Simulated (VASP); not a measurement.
# MgCdS4 (P4/mmm) in VASP: a series of runs, part 3 of 3

VASP 6.6.1. Earlier steps stand in the parts before.

## (5) Single point, PBE

This run uses another cell than the first one, of 25.89 Å³/atom, 1.119 times its volume.

File INCAR:

```
PREC = Accurate
ENCUT = 600
EDIFF = 1E-6
ISMEAR = 0
SIGMA = 0.1
LREAL = False
LASPH = True
NELM = 120
ALGO = Normal
ISIF = 2
LWAVE = False
LCHARG = False
GGA = PE
NBANDS = 36
GGA_COMPAT = False
```

File KPOINTS:

```
regular mesh
0
Gamma
  4 4 4
```

File POSCAR:

```
MgCdS4
1.0
    5.9642590300      0.0000000000      0.0000000000
    0.0000000000      5.9642590300      0.0000000000
    0.0000000000      0.0000000000      4.3668123100
Mg Cd S
1 1 4
Direct
    0.0000000000      0.0000000000      0.5000000000
    0.5000000000      0.5000000000      0.5000000000
    0.6596910700      0.0000000000      0.0000000000
    0.3403089300      0.0000000000      0.0000000000
    0.0000000000      0.3403089300      0.0000000000
    0.0000000000      0.6596910700      0.0000000000
```

Potentials or basis: VASP PAW PBE potentials, release 64 (Mg_sv, Cd_sv_GW, S).

Command:

```bash
cat potpaw_PBE.64/Mg_sv/POTCAR potpaw_PBE.64/Cd_sv_GW/POTCAR potpaw_PBE.64/S/POTCAR > POTCAR
mpirun -np 1 vasp_std > vasp.out
```

OUTCAR:

```text
PREC = Accurate
   ENCUT = 600
   EDIFF = 1E-6
   ISMEAR = 0
   LREAL = False
   LASPH = True
   NELM = 120
   ISIF = 2
   GGA = PE

 ion  position               nearest neighbor table
   1  0.000  0.000  0.500-
   2  0.500  0.500  0.500-
   3  0.660  0.000  0.000-   4 1.90
   4  0.340  0.000  0.000-   3 1.90
   5  0.000  0.340  0.000-   6 1.90
   6  0.000  0.660  0.000-   5 1.90

  LATTYP: Found a simple tetragonal cell.
 ALAT       =     5.9642590300
 C/A-ratio  =     0.7321634235

  Lattice vectors:

 A1 = (   5.9642590300,   0.0000000000,   0.0000000000)
 A2 = (   0.0000000000,   5.9642590300,   0.0000000000)
 A3 = (   0.0000000000,   0.0000000000,   4.3668123100)

Analysis of symmetry for initial positions (statically):
=====================================================================
 Subroutine PRICEL returns:
 Original cell was already a primitive cell.

 Routine SETGRP: Setting up the symmetry group for a
 simple tetragonal supercell.

 Subroutine GETGRP returns: Found 16 space group operations
 (whereof 16 operations were pure point group operations)
 out of a pool of 16 trial point group operations.

The static configuration has the point symmetry D_4h.

Analysis of symmetry for dynamics (positions and initial velocities):
=====================================================================
 Subroutine PRICEL returns:
 Original cell was already a primitive cell.

 Routine SETGRP: Setting up the symmetry group for a
 simple tetragonal supercell.

 Subroutine GETGRP returns: Found 16 space group operations
 (whereof 16 operations were pure point group operations)
 out of a pool of 16 trial point group operations.

The dynamic configuration has the point symmetry D_4h.

 Subroutine INISYM returns: Found 16 space group operations
 (whereof 16 operations are pure point group operations),
 and found     1 'primitive' translations

----------------------------------------------------------------------------------------

                                     Primitive cell

  volume of cell :     155.3379

  direct lattice vectors                    reciprocal lattice vectors
     5.964259030  0.000000000  0.000000000     0.167665421  0.000000000  0.000000000
     0.000000000  5.964259030  0.000000000     0.000000000  0.167665421  0.000000000
     0.000000000  0.000000000  4.366812310     0.000000000  0.000000000  0.228999996

  length of vectors
     5.964259030  5.964259030  4.366812310     0.167665421  0.167665421  0.228999996

  position of ions in fractional coordinates (direct lattice)
     0.000000000  0.000000000  0.500000000
     0.500000000  0.500000000  0.500000000
     0.659691070  0.000000000  0.000000000
     0.340308930  0.000000000  0.000000000
     0.000000000  0.340308930  0.000000000
     0.000000000  0.659691070  0.000000000

  ion indices of the primitive-cell ions
   primitive index   ion index
                 1           1
                 2           2
                 3           3
                 4           4
                 5           5
                 6           6

[... 27 lines left out ...]
            Coordinates               Weight
  0.000000  0.000000  0.000000      1.000000
  0.250000  0.000000  0.000000      4.000000
  0.500000  0.000000  0.000000      2.000000
  0.250000  0.250000  0.000000      4.000000
  0.500000  0.250000  0.000000      4.000000
  0.500000  0.500000  0.000000      1.000000
[... 10 lines left out ...]
  0.500000  0.250000  0.500000      4.000000
  0.500000  0.500000  0.500000      1.000000
   k-points           NKPTS =     18   k-points in BZ     NKDIM =     18   number of bands    NBANDS=     36
   number of dos      NEDOS =    301   number of ions     NIONS =      6
   total plane-waves  NPLWV =  82944
   dimension x,y,z NGX =    48 NGY =   48 NGZ =   36
   dimension x,y,z NGXF=    96 NGYF=   96 NGZF=   72
   ions per type =               1   1   4
   NGX,Y,Z   is equivalent  to a cutoff of  13.38, 13.38, 13.71 a.u.
   NGXF,Y,Z  is equivalent  to a cutoff of  26.76, 26.76, 27.41 a.u.
 SYSTEM =  unknown system
   PREC   = accura    normal or accurate (medium, high low for compatibility)
   ISTART =      0    job   : 0-new  1-cont  2-samecut
   ICHARG =      2    charge: 1-file 2-atom 10-const
   ISPIN  =      1    spin polarized calculation?
   LNONCOLLINEAR =      F non collinear calculations
   LSORBIT =      F    spin-orbit coupling
   LASPH  =      T    aspherical Exc in radial PAW
   ENCUT  =  600.0 eV  44.10 Ry    6.64 a.u.  11.91 11.91  8.72*2*pi/ulx,y,z
   NELM   =    120;   NELMIN=  2; NELMDL= -5     # of ELM steps
   EDIFF  = 0.1E-05   stopping-criterion for ELM
   LREAL  =      F    real-space projection
   EDIFFG = 0.1E-04   stopping-criterion for IOM
   NSW    =      0    number of steps for IOM
   IBRION =     -1    ionic relax: 0-MD 1-quasi-New 2-CG
   NFREE  =      0    steps in history (QN), initial steepest desc. (CG)
   ISIF   =      2    stress and relaxation
   ISYM   =      2    0-nonsym 1-usesym 2-fastsym
   POTIM  = 0.5000    time-step for ionic-motion
   TEBEG  =    0.0;   TEEND  =   0.0 temperature during run
   PSTRESS=    0.0 pullay stress
   NELECT =      54.0000    total number of electrons
   NUPDOWN=      -1.0000    fix difference up-down
   EMIN   =  10.00;   EMAX   =-10.00  energy-range for DOS
   EFERMI =   0.00;   METHOD = LEGACY
   ISMEAR =     0;   SIGMA  =   0.10  broadening in eV -4-tet -1-fermi 0-gaus
   EFERMI_NEDOS =   21; number of points for ismear=-14 and -15
   IALGO  =     38    algorithm
   IMIX   =      4    mixing-type and parameters
     AMIX     =   0.40;   BMIX     =  1.00
     AMIX_MAG =   1.60;   BMIX_MAG =  1.00
  volume/ion in A,a.u.               =      25.89       174.71
  Fermi-wavevector in a.u.,A,eV,Ry     =   1.151101  2.175266 18.028188  1.325034
  Thomas-Fermi vector in A             =   2.287761
   LORBIT       =      0    0 simple, 1 ext, 2 COOP (PROOUT), +10 PAW based schemes
   GGA     = PE    functional components
   LHFCALC =     F    Hartree Fock is set to
   AEXX    =    0.0000 exact exchange contribution
   IVDW    =     0    specifies the selected vdW correction
   LEPSILON=     F    determine dielectric tensor
   LRPA    =     F    only Hartree local field effects (RPA)
 non-spin polarized calculation
 Gauss-broadening in eV      SIGMA  =   0.10
  energy-cutoff  :      600.00
  volume of cell :      155.34
 maximum number of plane-waves:      5216
 NGX is ok and might be reduce to    48
   NGX = 23   NGY = 23   NGZ = 17

 number of electron      53.9999975 magnetization

 Free energy of the ion-electron system (eV)
  ---------------------------------------------------
  ext. energy  EPLUGINS =         0.00000000
  ---------------------------------------------------
  free energy    TOTEN  =       -17.94606075 eV

  energy without entropy =      -17.92253811  energy(sigma->0) =      -17.93429943

 E-fermi :   2.8801     XC(G=0):  -8.6219

 val. band max:        2.8684678858   @ k =   0.5000   0.0000   0.2500
 cond. band min:       2.9117418897   @ k =   0.5000   0.0000   0.5000
 fundamental gap:      0.0432740039
 Fermi energy:         2.8801313585

 k-point     1 :       0.0000    0.0000    0.0000
  band No.  band energies     occupation
      1     -98.3537      2.00000
      2     -74.5302      2.00000
      3     -59.4052      2.00000
      4     -59.4049      2.00000
      5     -59.4049      2.00000
      6     -41.2931      2.00000
[... 691 lines left out ...]
     35       8.5706      0.00000
     36       9.8107      0.00000

------------------------ aborting loop because EDIFF is reached ----------------------------------------

  FORCE on cell =-STRESS in cart. coord.  units (eV):
  Direction    XX          YY          ZZ          XY          YZ          ZX
  --------------------------------------------------------------------------------------
  -------------------------------------------------------------------------------------
  Total        3.6899699      3.6899699     -4.3134456      0.0000000      0.0000000      0.0000000
  in kB       38.0588702     38.0588702    -44.4894861      0.0000000      0.0000000      0.0000000
  external PRESSURE =      10.5427515 kB  Pullay stress =       0.0000000 kB

 VOLUME and BASIS-vectors are now :
 -----------------------------------------------------------------------------
  energy-cutoff  :      600.00
  volume of cell :      155.34
      direct lattice vectors                 reciprocal lattice vectors
     5.964259030  0.000000000  0.000000000     0.167665421  0.000000000  0.000000000
     0.000000000  5.964259030  0.000000000     0.000000000  0.167665421  0.000000000
     0.000000000  0.000000000  4.366812310     0.000000000  0.000000000  0.228999996

 POSITION                                       TOTAL-FORCE (eV/Angst)
 -----------------------------------------------------------------------------------
      0.00000      0.00000      2.18341         0.000000      0.000000      0.000000
      2.98213      2.98213      2.18341         0.000000      0.000000      0.000000
      3.93457      0.00000      0.00000         2.347105      0.000000      0.000000
      2.02969      0.00000      0.00000        -2.347105      0.000000      0.000000
      0.00000      2.02969      0.00000         0.000000     -2.347105      0.000000
      0.00000      3.93457      0.00000        -0.000000      2.347105     -0.000000
 -----------------------------------------------------------------------------------
    total drift:                                0.000000     -0.000000     -0.000000

  FREE ENERGIE OF THE ION-ELECTRON SYSTEM (eV)
  ---------------------------------------------------
  free  energy   TOTEN  =       -17.9460607504 eV

  energy  without entropy=      -17.9225381072  energy(sigma->0) =      -17.93429943
```

OSZICAR:

```text
N       E                     dE             d eps       ncg     rms          rms(c)
DAV:   1     0.738410029852E+03    0.73841E+03   -0.31812E+04  1584   0.166E+03
DAV:   2     0.915417645254E+02   -0.64687E+03   -0.59866E+03  1352   0.568E+02
DAV:   3    -0.927690579108E+01   -0.10082E+03   -0.98919E+02  2144   0.213E+02
DAV:   4    -0.177542551094E+02   -0.84773E+01   -0.83365E+01  1872   0.478E+01
DAV:   5    -0.188159751936E+02   -0.10617E+01   -0.10574E+01  2144   0.149E+01    0.225E+01
DAV:   6    -0.180246126892E+02    0.79136E+00   -0.34656E+00  1940   0.860E+00    0.130E+01
DAV:   7    -0.179509640061E+02    0.73649E-01   -0.44832E-01  2144   0.562E+00    0.449E+00
DAV:   8    -0.179457212075E+02    0.52428E-02   -0.62057E-02  1668   0.190E+00    0.469E-01
DAV:   9    -0.179456119757E+02    0.10923E-03   -0.72550E-03  1992   0.896E-01    0.249E-01
DAV:  10    -0.179460599652E+02   -0.44799E-03   -0.76658E-04  1876   0.308E-01    0.274E-02
DAV:  11    -0.179460543602E+02    0.56051E-05   -0.63806E-05  2016   0.919E-02    0.145E-02
DAV:  12    -0.179460592047E+02   -0.48446E-05   -0.10911E-05  1492   0.198E-02    0.696E-03
DAV:  13    -0.179460604340E+02   -0.12293E-05   -0.23681E-06  1420   0.146E-02    0.197E-03
DAV:  14    -0.179460607504E+02   -0.31641E-06   -0.42748E-07  1060   0.564E-03
   1 F= -.17946061E+02 E0= -.17934299E+02  d E =-.235226E-01
```

stdout:

```text
POSCAR found type information on POSCAR MgCdS
 POSCAR found :  3 types and       6 ions
 scaLAPACK will be used
 LDA part: xc-table for (Slater+PW92), standard interpolation
 POSCAR, INCAR and KPOINTS ok, starting setup
 FFT: planning ... GRIDC
 FFT: planning ... GRID_SOFT
 FFT: planning ... GRID
 WAVECAR not read
 entering main loop
```

It took 66 s on 1 thread of Intel Xeon Platinum 8559C (Emerald Rapids), shared host; peak memory 0.35 GiB.

What came out:

* Free energy: -17.9461 eV
* Pressure: 1.1 GPa
* Largest force: 2.347 eV/Å
* Band gap on the k mesh: zero (band 27 reaches 3.01 eV, above the bottom of band 28 at 2.83 eV)

Forces on the atoms (eV/Å):
```
Mg   0.000  0.000  0.000
Cd   0.000  0.000  0.000
S    2.347  0.000  0.000
S   -2.347  0.000  0.000
S    0.000 -2.347  0.000
S    0.000  2.347  0.000
```

Levels at points of the mesh, in eV from the Fermi level:
```csv
k point,band 23,band 24,band 25,band 26,band 27,band 28,band 29,band 30,band 31,band 32
"(0.00, 0.00, 0.00)",-3.20,-2.69,-1.79,-0.75,-0.75,1.24,2.02,3.51,3.51,3.85
"(0.50, 0.00, 0.00)",-3.76,-0.85,-0.77,-0.75,-0.52,-0.05,0.73,1.93,3.90,4.05
"(0.50, 0.50, 0.00)",-2.86,-2.10,-0.52,-0.34,-0.04,-0.04,0.41,2.24,2.30,2.30
"(0.00, 0.00, 0.50)",-3.12,-2.57,-1.90,-1.90,-0.07,1.14,1.90,2.05,3.75,3.75
"(0.50, 0.00, 0.50)",-3.48,-2.08,-1.80,-0.42,-0.33,0.03,2.58,2.96,2.98,3.16
"(0.50, 0.50, 0.50)",-3.86,-2.83,-0.99,-0.21,0.13,0.13,0.35,3.78,4.03,4.03
```

Caveat: the cutoff is under 1.25 times the usual one of these potentials, so pressure, stress and relaxed cells hold a basis-set (Pulay) error; forces of over 1 eV/Å act on the atoms, so gaps and moduli don't describe the material at rest.

## (6) Single point, PBE

File INCAR:

```
PREC     = Accurate       # precision mode
ENCUT    = 520            # plane-wave cutoff, eV
EDIFF    = 1E-6           # SCF threshold, eV
ISMEAR   = 0              # smearing method
SIGMA    = 0.1            # smearing width, eV
LREAL    = F              # projectors in reciprocal space
LASPH    = T              # aspherical terms in the spheres
NELM     = 80             # most SCF steps
ALGO     = Normal         # electronic algorithm
ISIF     = 2              # what is computed and relaxed
LWAVE    = F              # write WAVECAR
LCHARG   = F              # write CHGCAR
GGA      = PE             # functional
NBANDS   = 28             # bands
```

File KPOINTS:

```
Automatic mesh
0
Gamma
  6 6 10
```

File POSCAR:

```
MgCdS4
1.0
    6.0176089313      0.0000000000      0.0000000000
    0.0000000000      6.0176089313      0.0000000000
    0.0000000000      0.0000000000      3.8376360129
Mg Cd S
1 1 4
Direct
    0.0000000000      0.0000000000      0.5000000000
    0.5000000000      0.5000000000      0.5000000000
    0.6735303564      0.0000000000      0.0000000000
    0.3264696436      0.0000000000      0.0000000000
    0.0000000000      0.3264696436      0.0000000000
    0.0000000000      0.6735303564      0.0000000000
```

Potentials or basis: VASP PAW PBE potentials, release 64 (Mg, Cd, S).

Command:

```bash
cat potpaw_PBE.64/Mg/POTCAR potpaw_PBE.64/Cd/POTCAR potpaw_PBE.64/S/POTCAR > POTCAR
mpirun -np 1 vasp_std > vasp.out
```

Run time: 85 s. Hardware: 1 thread of Intel Xeon 6975P-C (Granite Rapids), shared host; peak memory 0.39 GiB.

It converged, with:

| Item | Value |
| --- | --- |
| Free energy | -18.5375 eV |
| Pressure | -0.2 GPa |
| Largest force | 0.093 eV/Å |
| Band gap on the k mesh | zero (band 19 reaches 3.25 eV, above the bottom of band 20 at 2.65 eV) |

Forces on the atoms (eV/Å):
```
Mg   0.000  0.000  0.000
Cd   0.000  0.000  0.000
S   -0.093  0.000  0.000
S    0.093  0.000  0.000
S    0.000  0.093  0.000
S    0.000 -0.093  0.000
```

Stress tensor (GPa, compression positive):
```
-0.25  0.00  0.00
 0.00 -0.25  0.00
 0.00  0.00 -0.13
```

Levels at points of the mesh, in eV from the Fermi level:
```
           k point  band 17  band 18  band 19  band 20  band 21  band 22
(0.00, 0.00, 0.00)    -1.98    -0.71    -0.71     1.78     2.07     2.07
(0.50, 0.00, 0.00)    -0.71    -0.56    -0.49    -0.08     1.38     2.06
(0.50, 0.50, 0.00)    -1.41    -0.43    -0.39    -0.39     0.47     3.03
(0.00, 0.00, 0.50)    -2.55    -2.55     0.13     1.72     1.88     2.39
(0.50, 0.00, 0.50)    -2.29    -0.84     0.07     0.12     1.95     2.91
(0.50, 0.50, 0.50)    -0.86    -0.83    -0.72    -0.05    -0.05     3.16
```

## (7) Summary

```csv
potentials or basis,cell,k mesh,cutoff (eV),second run,gap on the mesh (eV),pressure (GPa),largest force (eV/Å)
"VASP PAW PBE potentials, release 64 (Mg, Cd, S)","a = 6.041, b = 6.041, c = 3.804 Å, 6 atoms",4 × 4 × 4,520,-,none,-0.2,0.08
"VASP PAW PBE potentials, release 64 (Mg, Cd, S)","a = 5.964, b = 5.964, c = 4.367 Å, 6 atoms",4 × 4 × 4,520,-,none,1.2,2.35
"VASP PAW PBE potentials, release 64 (Mg_sv, Cd_sv_GW, S)","a = 6.041, b = 6.041, c = 3.804 Å, 6 atoms",4 × 4 × 4,600,valence_matched,none,-0.3,0.09
"VASP PAW PBE potentials, release 64 (Mg_sv, Cd_sv_GW, S)","a = 5.964, b = 5.964, c = 4.367 Å, 6 atoms",4 × 4 × 4,600,valence_matched,none,1.1,2.35
"VASP PAW PBE potentials, release 64 (Mg, Cd, S)","a = 6.018, b = 6.018, c = 3.838 Å, 6 atoms",6 × 6 × 10,520,-,none,-0.2,0.09
```

Alike in all rows: task single point; level PBE; no spin polarisation; smearing gaussian 0.1 eV.

Caveats: some runs use coarse meshes; forces of over 1 eV/Å act on the atoms, so gaps and moduli don't describe the material at rest (some runs); the cutoff is under 1.25 times the usual one of these potentials, so pressure, stress and relaxed cells hold a basis-set (Pulay) error (some runs).

Absolute energies hang on the potentials; compare differences alone.

The «fundamental gap» in VASP's log is the distance between the sampled levels on either side of the Fermi energy, which even a metal has on a finite mesh.

Checking the settings:

There is a fault in the input of some of the VASP runs behind these results. With these potentials the plane-wave cutoff is too low for an accurate stress. An incomplete basis shows most in the stress, where it acts as a false pressure (Pulay stress), and so also in a relaxed cell. The usual choice for stresses is about 1.3 times the largest ENMAX.

Each run in the table below was done again with the change shown and all else as before. No other runs are compared here.

| run | change | quantity | first run | second run |
| --- | --- | --- | --- | --- |
| MgCdS4, PBE, 4×4×4 mesh, Mg_sv Cd_sv_GW, input cell of 23.14 Å³ per atom; its input isn't in this part, but step 7 uses its results | ENCUT 600 → 650 | pressure (GPa) | -0.33 | -0.26 |
| step 5: MgCdS4, PBE, 4×4×4 mesh, Mg_sv Cd_sv_GW, input cell of 25.89 Å³ per atom | ENCUT 600 → 650 | pressure (GPa) | 1.05 | 1.12 |

The changes in the table are small in absolute terms, which could only be known by checking.

All runs used VASP 6.6.1, the later ones in a build with local bug fixes that don't change this comparison. The second runs took 91 s to 120 s each on one core of an Intel Xeon, on a shared host.
